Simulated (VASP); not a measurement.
# BeIr2 (Pnnm) in VASP: a series of runs

The runs below take BeIr2 through single point, relaxation of cell and atoms, with PBE.

Program: VASP 6.6.1. These are calculated values, not measurements. Logs are shortened: lines on timing, memory, paths and dates and some standing lists are left out, and cuts for length are marked.

## 1. The cell of the first run

The structure is orthorhombic, space group Pnnm (No. 58). The conventional cell has a = 4.073 Å, b = 4.971 Å, c = 3.103 Å, α = 90.00°, β = 90.00°, γ = 90.00°. Within 2.7 Å of Be (site symmetry 2/m) lie 6 Ir at 2.05 to 2.06 Å. Within 3.4 Å of Ir (site symmetry m) lie 12 Ir at 2.03 to 3.10 Å and 6 Be at 2.05 to 3.30 Å.

## 2. Single point, PBE

INCAR reads:

```
SYSTEM = BeIr2
ALGO = Fast ; EDIFF = 1E-7
ENCUT = 520 ; GGA = PE
ISIF = 2 ; ISMEAR = 0
LASPH = .TRUE. ; LCHARG = .TRUE.
LELF = .TRUE. ; LREAL = .FALSE.
LVHAR = .TRUE. ; LWAVE = .FALSE.
NBANDS = 29 ; NELM = 100
PREC = Accurate ; SIGMA = 0.1
```

KPOINTS reads:

```
k-points
0
G
  4 4 6
  0 0 0
```

POSCAR reads:

```
BeIr2
1.0
    4.0729630385      0.0000000000      0.0000000000
    0.0000000000      4.9710199565      0.0000000000
    0.0000000000      0.0000000000      3.1032448440
Be Ir
2 4
Direct
    0.0000000000      0.0000000000      0.0000000000
    0.5000000000      0.5000000000      0.5000000000
    0.2004000000      0.3787000000      0.0000000000
    0.7996000000      0.6213000000      0.0000000000
    0.7004000000      0.1213000000      0.5000000000
    0.2996000000      0.8787000000      0.5000000000
```

Potentials or basis: VASP PAW PBE potentials, release 64 (Be, Ir).

Launch:

```bash
$ cat potpaw_PBE.64/Be/POTCAR potpaw_PBE.64/Ir/POTCAR > POTCAR
$ mpirun -np 1 vasp_std > vasp.out
```

OUTCAR:

```text
SYSTEM = BeIr2
   EDIFF = 1E-7
   ENCUT = 520
   GGA = PE
   ISIF = 2
   ISMEAR = 0
   LASPH = .TRUE.
   LREAL = .FALSE.
   NELM = 100
   PREC = Accurate

 ion  position               nearest neighbor table
   1  0.000  0.000  0.000-   3 2.05   4 2.05   5 2.06   6 2.06   5 2.06   6 2.06
   2  0.500  0.500  0.500-   5 2.05   6 2.05   3 2.06   4 2.06   3 2.06   4 2.06
   3  0.200  0.379  0.000-   4 2.03   1 2.05   2 2.06   2 2.06   4 2.72   5 2.86   5 2.86   5 2.86
                             5 2.86   6 2.96   6 2.96   6 2.96   6 2.96
   4  0.800  0.621  0.000-   3 2.03   1 2.05   2 2.06   2 2.06   3 2.72   6 2.86   6 2.86   6 2.86
                             6 2.86   5 2.96   5 2.96   5 2.96   5 2.96
   5  0.700  0.121  0.500-   6 2.03   2 2.05   1 2.06   1 2.06   6 2.72   3 2.86   3 2.86   3 2.86
                             3 2.86   4 2.96   4 2.96   4 2.96   4 2.96
   6  0.300  0.879  0.500-   5 2.03   2 2.05   1 2.06   1 2.06   5 2.72   4 2.86   4 2.86   4 2.86
                             4 2.86   3 2.96   3 2.96   3 2.96   3 2.96

  LATTYP: Found a simple orthorhombic cell.
 ALAT       =     3.1032448440
 B/A-ratio  =     1.3124852351
 C/A-ratio  =     1.6018781006

  Lattice vectors:

 A1 = (   0.0000000000,   0.0000000000,   3.1032448440)
 A2 = (   4.0729630385,   0.0000000000,   0.0000000000)
 A3 = (   0.0000000000,   4.9710199565,   0.0000000000)

Analysis of symmetry for initial positions (statically):
=====================================================================
 Subroutine PRICEL returns:
 Original cell was already a primitive cell.

 Routine SETGRP: Setting up the symmetry group for a
 simple orthorhombic supercell.

 Subroutine GETGRP returns: Found  8 space group operations
 (whereof  4 operations were pure point group operations)
 out of a pool of  8 trial point group operations.

The static configuration has the point symmetry C_2h.
 The point group associated with its full space group is D_2h.

Analysis of symmetry for dynamics (positions and initial velocities):
=====================================================================
 Subroutine PRICEL returns:
 Original cell was already a primitive cell.

 Routine SETGRP: Setting up the symmetry group for a
 simple orthorhombic supercell.

 Subroutine GETGRP returns: Found  8 space group operations
 (whereof  4 operations were pure point group operations)
 out of a pool of  8 trial point group operations.

The dynamic configuration has the point symmetry C_2h.
 The point group associated with its full space group is D_2h.

 Subroutine INISYM returns: Found  8 space group operations
 (whereof  4 operations are pure point group operations),
 and found     1 'primitive' translations

----------------------------------------------------------------------------------------

                                     Primitive cell

  volume of cell :      62.8307

  direct lattice vectors                    reciprocal lattice vectors
     4.072963039  0.000000000  0.000000000     0.245521501  0.000000000  0.000000000
     0.000000000  4.971019957  0.000000000     0.000000000  0.201165960  0.000000000
     0.000000000  0.000000000  3.103244844     0.000000000  0.000000000  0.322243345

  length of vectors
     4.072963039  4.971019957  3.103244844     0.245521501  0.201165960  0.322243345

  position of ions in fractional coordinates (direct lattice)
     0.000000000  0.000000000  0.000000000
     0.500000000  0.500000000  0.500000000
     0.200400000  0.378700000  0.000000000
     0.799600000  0.621300000  0.000000000
     0.700400000  0.121300000  0.500000000
     0.299600000  0.878700000  0.500000000

  ion indices of the primitive-cell ions
   primitive index   ion index
                 1           1
                 2           2
                 3           3
                 4           4
                 5           5
                 6           6

----------------------------------------------------------------------------------------

 KPOINTS: k-points

Automatic generation of k-mesh.
 Grid dimensions read from file:
 generate k-points for:    4    4    6

 Generating k-lattice:

  Cartesian coordinates                     Fractional coordinates (reciprocal lattice)
     0.061380375  0.000000000  0.000000000     0.250000000  0.000000000  0.000000000
     0.000000000  0.050291490  0.000000000     0.000000000  0.250000000  0.000000000
     0.000000000  0.000000000  0.053707224     0.000000000  0.000000000  0.166666667

  Length of vectors
     0.061380375  0.050291490  0.053707224

  Shift w.r.t. Gamma in fractional coordinates (k-lattice)
     0.000000000  0.000000000  0.000000000

 Subroutine IBZKPT returns following result:
 ===========================================

 Found     36 irreducible k-points:

 Following reciprocal coordinates:
            Coordinates               Weight
  0.000000  0.000000  0.000000      1.000000
  0.250000  0.000000  0.000000      2.000000
  0.500000  0.000000  0.000000      1.000000
  0.000000  0.250000  0.000000      2.000000
  0.250000  0.250000  0.000000      4.000000
  0.500000  0.250000  0.000000      2.000000
[... 16 lines left out ...]
  0.250000  0.250000  0.333333      8.000000
  0.500000  0.250000  0.333333      4.000000
 [... further k-points ...]
   k-points           NKPTS =     36   k-points in BZ     NKDIM =     36   number of bands    NBANDS=     29
   number of dos      NEDOS =    301   number of ions     NIONS =      6
   total plane-waves  NPLWV =  28800
   dimension x,y,z NGX =    30 NGY =   40 NGZ =   24
   dimension x,y,z NGXF=    60 NGYF=   80 NGZF=   48
   ions per type =               2   4
   NGX,Y,Z   is equivalent  to a cutoff of  12.25, 13.38, 12.86 a.u.
   NGXF,Y,Z  is equivalent  to a cutoff of  24.49, 26.75, 25.71 a.u.
 SYSTEM =  BeIr2
   PREC   = accura    normal or accurate (medium, high low for compatibility)
   ISTART =      0    job   : 0-new  1-cont  2-samecut
   ICHARG =      2    charge: 1-file 2-atom 10-const
   ISPIN  =      1    spin polarized calculation?
   LNONCOLLINEAR =      F non collinear calculations
   LSORBIT =      F    spin-orbit coupling
   LASPH  =      T    aspherical Exc in radial PAW
   ENCUT  =  520.0 eV  38.22 Ry    6.18 a.u.   7.57  9.24  5.77*2*pi/ulx,y,z
   NELM   =    100;   NELMIN=  2; NELMDL= -5     # of ELM steps
   EDIFF  = 0.1E-06   stopping-criterion for ELM
   LREAL  =      F    real-space projection
   EDIFFG = 0.1E-05   stopping-criterion for IOM
   NSW    =      0    number of steps for IOM
   IBRION =     -1    ionic relax: 0-MD 1-quasi-New 2-CG
   NFREE  =      0    steps in history (QN), initial steepest desc. (CG)
   ISIF   =      2    stress and relaxation
   ISYM   =      2    0-nonsym 1-usesym 2-fastsym
   POTIM  = 0.5000    time-step for ionic-motion
   TEBEG  =    0.0;   TEEND  =   0.0 temperature during run
   PSTRESS=    0.0 pullay stress
   NELECT =      40.0000    total number of electrons
   NUPDOWN=      -1.0000    fix difference up-down
   EMIN   =  10.00;   EMAX   =-10.00  energy-range for DOS
   EFERMI =   0.00;   METHOD = LEGACY
   ISMEAR =     0;   SIGMA  =   0.10  broadening in eV -4-tet -1-fermi 0-gaus
   EFERMI_NEDOS =   21; number of points for ismear=-14 and -15
   IALGO  =     68    algorithm
   IMIX   =      4    mixing-type and parameters
     AMIX     =   0.40;   BMIX     =  1.00
     AMIX_MAG =   1.60;   BMIX_MAG =  1.00
  volume/ion in A,a.u.               =      10.47        70.67
  Fermi-wavevector in a.u.,A,eV,Ry     =   1.408329  2.661356 26.985671  1.983391
  Thomas-Fermi vector in A             =   2.530498
   LORBIT       =      0    0 simple, 1 ext, 2 COOP (PROOUT), +10 PAW based schemes
   GGA     = PE    functional components
   LHFCALC =     F    Hartree Fock is set to
   AEXX    =    0.0000 exact exchange contribution
   IVDW    =     0    specifies the selected vdW correction
   LEPSILON=     F    determine dielectric tensor
   LRPA    =     F    only Hartree local field effects (RPA)
 non-spin polarized calculation
 RMM-DIIS sequential band-by-band and
 Gauss-broadening in eV      SIGMA  =   0.10
  energy-cutoff  :      520.00
  volume of cell :       62.83
 maximum number of plane-waves:      1718
   NGX = 15   NGY = 19   NGZ = 11

 number of electron      39.9999996 magnetization

 Free energy of the ion-electron system (eV)
  ---------------------------------------------------
  ext. energy  EPLUGINS =         0.00000000
  ---------------------------------------------------
  free energy    TOTEN  =       -32.87629543 eV

  energy without entropy =      -32.84814453  energy(sigma->0) =      -32.86221998

 E-fermi :  11.4350     XC(G=0): -13.8992

 val. band max:       11.4011682263   @ k =   0.2500   0.0000   0.3333
 cond. band min:      11.4393893700   @ k =   0.5000   0.0000   0.5000
 fundamental gap:      0.0382211437
 Fermi energy:        11.4349506464

 k-point     1 :       0.0000    0.0000    0.0000
  band No.  band energies     occupation
      1      -0.3892      2.00000
      2       2.5347      2.00000
      3       3.4243      2.00000
      4       3.8099      2.00000
      5       4.5911      2.00000
      6       5.0185      2.00000
[... 21 lines left out ...]
     28      19.8856      0.00000
     29      21.5167      0.00000

 k-point     2 :       0.2500    0.0000    0.0000
  band No.  band energies     occupation
      1       0.3601      2.00000
      2       2.4888      2.00000
      3       2.8895      2.00000
      4       3.6874      2.00000
      5       4.0329      2.00000
      6       5.1055      2.00000
[... 21 lines left out ...]
     28      19.4323      0.00000
     29      22.4242      0.00000

 k-point     3 :       0.5000    0.0000    0.0000
  band No.  band energies     occupation
      1       1.9686      2.00000
      2       1.9686      2.00000
      3       2.6756      2.00000
      4       2.6756      2.00000
      5       4.8340      2.00000
      6       4.8340      2.00000
[... 638 lines left out ...]
      5       4.3079      2.00000
      6       4.4351      2.00000
[... 21 lines left out ...]
     28      18.3205      0.00000
     29      19.5812      0.00000

 k-point    24 :       0.5000    0.2500    0.3333
  band No.  band energies     occupation
      1       3.0550      2.00000
      2       3.0550      2.00000
      3       3.3973      2.00000
      4       3.3973      2.00000
      5       4.2998      2.00000
      6       4.2998      2.00000
[... 21 lines left out ...]
     28      18.2216      0.00000
     29      19.8119      0.00000

 [... further k-points ...]

------------------------ aborting loop because EDIFF is reached ----------------------------------------

  FORCE on cell =-STRESS in cart. coord.  units (eV):
  Direction    XX          YY          ZZ          XY          YZ          ZX
  --------------------------------------------------------------------------------------
  -------------------------------------------------------------------------------------
  Total       63.0353390     49.9666662     31.7904436      0.0000000      0.0000000      0.0000000
  in kB     1607.3951637   1274.1452470    810.6532953      0.0000000      0.0000000      0.0000000
  external PRESSURE =    1230.7312354 kB  Pullay stress =       0.0000000 kB

 VOLUME and BASIS-vectors are now :
 -----------------------------------------------------------------------------
  energy-cutoff  :      520.00
  volume of cell :       62.83
      direct lattice vectors                 reciprocal lattice vectors
     4.072963039  0.000000000  0.000000000     0.245521501  0.000000000  0.000000000
     0.000000000  4.971019957  0.000000000     0.000000000  0.201165960  0.000000000
     0.000000000  0.000000000  3.103244844     0.000000000  0.000000000  0.322243345

 POSITION                                       TOTAL-FORCE (eV/Angst)
 -----------------------------------------------------------------------------------
      0.00000      0.00000      0.00000         0.000000     -0.000000      0.000000
      2.03648      2.48551      1.55162         0.000000     -0.000000      0.000000
      0.81622      1.88253      0.00000         9.743447     -6.612492      0.000000
      3.25674      3.08849      0.00000        -9.743447      6.612492      0.000000
      2.85270      0.60298      1.55162         9.743447      6.612492      0.000000
      1.22026      4.36804      1.55162        -9.743447     -6.612492      0.000000
 -----------------------------------------------------------------------------------
    total drift:                                0.000000      0.000000     -0.000000

  FREE ENERGIE OF THE ION-ELECTRON SYSTEM (eV)
  ---------------------------------------------------
  free  energy   TOTEN  =       -32.8762954323 eV

  energy  without entropy=      -32.8481445346  energy(sigma->0) =      -32.86221998
```

It took 48 s on 1 thread of Intel Xeon 6975P-C (Granite Rapids), shared host; peak memory 0.2 GiB.

What came out:

```
Free energy            : -32.8763 eV
Pressure               : 123.1 GPa
Largest force          : 11.775 eV/Å
Band gap on the k mesh : zero (bands 20 and 21 overlap by 0.66 eV)
```

Forces in eV/Å, atoms in the order of the input:
```
Be   0.000  0.000  0.000
Be   0.000  0.000  0.000
Ir   9.743 -6.612  0.000
Ir  -9.743  6.612  0.000
Ir   9.743  6.612  0.000
Ir  -9.743 -6.612  0.000
```

Caveat: the k points lie up to 0.39 Å⁻¹ apart, too coarse for converged energies and pressures of a metal; spin-orbit coupling is left out, which moves the levels of the heavy elements; forces of over 1 eV/Å act on the atoms, so gaps and moduli don't describe the material at rest.

## 3. Relaxation of cell and atoms, PBE

INCAR reads:

```
SYSTEM = BeIr2
  PREC = Accurate
  ENCUT = 600
  EDIFF = 1E-6
  ISMEAR = 0
  SIGMA = 0.1
  LREAL = .FALSE.
  LASPH = .TRUE.
  NELM = 100
  ALGO = Normal
  ISIF = 3
  LWAVE = .FALSE.
  LCHARG = .FALSE.
  GGA = PE
  IBRION = 2
  NSW = 90
  EDIFFG = -0.04
```

KPOINTS reads:

```
regular mesh
0
G
  4 4 6
  0 0 0
```

POSCAR is that of step 2.

Potentials or basis: VASP PAW PBE potentials, release 64 (Be, Ir).

Launch:

```bash
$ cat potpaw_PBE.64/Be/POTCAR potpaw_PBE.64/Ir/POTCAR > POTCAR
$ mpirun -np 1 vasp_std > vasp.out
```

OUTCAR:

```text
SYSTEM = BeIr2
   PREC = Accurate
   ENCUT = 600
   EDIFF = 1E-6
   ISMEAR = 0
   LREAL = .FALSE.
   LASPH = .TRUE.
   NELM = 100
   ISIF = 3
   GGA = PE
   IBRION = 2
   NSW = 90
   EDIFFG = -0.04

 ion  position               nearest neighbor table
   1  0.000  0.000  0.000-   3 2.05   4 2.05   5 2.06   6 2.06   5 2.06   6 2.06
   2  0.500  0.500  0.500-   5 2.05   6 2.05   3 2.06   4 2.06   3 2.06   4 2.06
   3  0.200  0.379  0.000-   4 2.03   1 2.05   2 2.06   2 2.06   4 2.72   5 2.86   5 2.86   5 2.86
                             5 2.86   6 2.96   6 2.96   6 2.96   6 2.96
   4  0.800  0.621  0.000-   3 2.03   1 2.05   2 2.06   2 2.06   3 2.72   6 2.86   6 2.86   6 2.86
                             6 2.86   5 2.96   5 2.96   5 2.96   5 2.96
   5  0.700  0.121  0.500-   6 2.03   2 2.05   1 2.06   1 2.06   6 2.72   3 2.86   3 2.86   3 2.86
                             3 2.86   4 2.96   4 2.96   4 2.96   4 2.96
   6  0.300  0.879  0.500-   5 2.03   2 2.05   1 2.06   1 2.06   5 2.72   4 2.86   4 2.86   4 2.86
                             4 2.86   3 2.96   3 2.96   3 2.96   3 2.96

  LATTYP: Found a simple orthorhombic cell.
[... 2280 lines left out ...]
     23       4.4335      0.00000
     24       4.4335      0.00000

 [... further k-points ...]

[... ionic steps 4 to 57 ...]

--------------------------------------- Ionic step       58  -------------------------------------------

 number of electron      39.9999997 magnetization

------------------------ aborting loop because EDIFF is reached ----------------------------------------
[... 75 lines left out ...]
--------------------------------------- Ionic step       60  -------------------------------------------

 number of electron      39.9999998 magnetization

 Free energy of the ion-electron system (eV)
  ---------------------------------------------------
  ext. energy  EPLUGINS =         0.00000000
  ---------------------------------------------------
  free energy    TOTEN  =       -42.84842272 eV

  energy without entropy =      -42.82609208  energy(sigma->0) =      -42.83725740

 E-fermi :   7.4116     XC(G=0): -12.5742

 val. band max:        7.3884861567   @ k =   0.0000   0.2500   0.1667
 cond. band min:       7.4192717704   @ k =   0.2500   0.2500   0.0000
 fundamental gap:      0.0307856138
 Fermi energy:         7.4115923638
[... 681 lines left out ...]
  FREE ENERGIE OF THE ION-ELECTRON SYSTEM (eV)
  ---------------------------------------------------
  free  energy   TOTEN  =       -42.8484227159 eV

  energy  without entropy=      -42.8260920829  energy(sigma->0) =      -42.83725740

 reached required accuracy - stopping structural energy minimisation
```

It took 16 min on 1 thread of Intel Xeon 6975P-C (Granite Rapids), shared host; peak memory 0.25 GiB.

Results:

| Item | Value |
| --- | --- |
| Free energy | -42.8484 eV |
| Relaxed volume | 13.31 Å³/atom |
| Relaxed cell | a = 5.400 Å, b = 3.897 Å, c = 3.796 Å, α = 90.00°, β = 90.00°, γ = 90.00° |
| Space group after relaxing (to 0.1 Å) | Immm (No. 71) |
| Pressure after relaxing | -0.2 GPa |
| Largest force after relaxing | 0.020 eV/Å |

Forces in eV/Å, atoms in the order of the input:
```
Be   0.000  0.000  0.000
Be   0.000  0.000  0.000
Ir  -0.001 -0.020  0.000
Ir   0.001  0.020  0.000
Ir  -0.001  0.020  0.000
Ir   0.001 -0.020  0.000
```

Final structure:
```
Be Ir
1.0
     5.39984    0.00000    0.00000
     0.00000    3.89690    0.00000
     0.00000    0.00000    3.79614
Be Ir
2 4
Direct
  0.00000 0.00000 0.00000
  0.50000 0.50000 0.50000
  0.24605 0.50145 0.00000
  0.75395 0.49855 0.00000
  0.74605 0.99855 0.50000
  0.25395 0.00145 0.50000
```

Caveat: the k points lie up to 0.40 Å⁻¹ apart in the final cell; the volume moved by over 15 % at a fixed basis, so the end points are rough; the highest band isn't always empty, so the run may have too few bands; spin-orbit coupling is left out, which moves the levels of the heavy elements.

The «fundamental gap» in VASP's log is the distance between the sampled levels on either side of the Fermi energy, which even a metal has on a finite mesh.

Checking the settings:

The output of one of the VASP runs behind these results (BeIr2, PBE, 4×4×6 mesh) holds a warning:

```
Your highest band is occupied at some k-points! Unless you are
performing a calculation for an insulator or semiconductor, without
unoccupied bands, you have included TOO FEW BANDS!! Please increase
the parameter NBANDS in file INCAR to ensure that the highest band
is unoccupied at all k-points. It is always recommended to include
a few unoccupied bands to accelerate the convergence of
molecular-dynamics runs (even for insulators or semiconductors),
since the presence of unoccupied bands improves wavefunction
prediction and helps to suppress 'band-crossings'.
```

With 24 bands the highest one wasn't always empty. A run without an empty band can't tell whether further states should be occupied, and if they should, its results are off.

The run was repeated with this line in the INCAR, and nothing else changed:

```
NBANDS = 34
```

The warning no longer appears.

|  | first run | second run |
| --- | --- | --- |
| energy per atom, σ → 0 (eV) | -7.1395 | -7.1395 |
| relaxed volume per atom (Å³) | 13.31 | 13.31 |
| relaxed length of the first cell vector (Å) | 5.400 | 5.405 |
| relaxed length of the second cell vector (Å) | 3.897 | 3.905 |
| relaxed length of the third cell vector (Å) | 3.796 | 3.785 |

Here the values hardly move, which could only be known by checking.

Both runs used VASP 6.6.1, the later one in a build with local bug fixes. The second took 24 min on one core of an Intel Xeon 6975P-C, on a shared host.
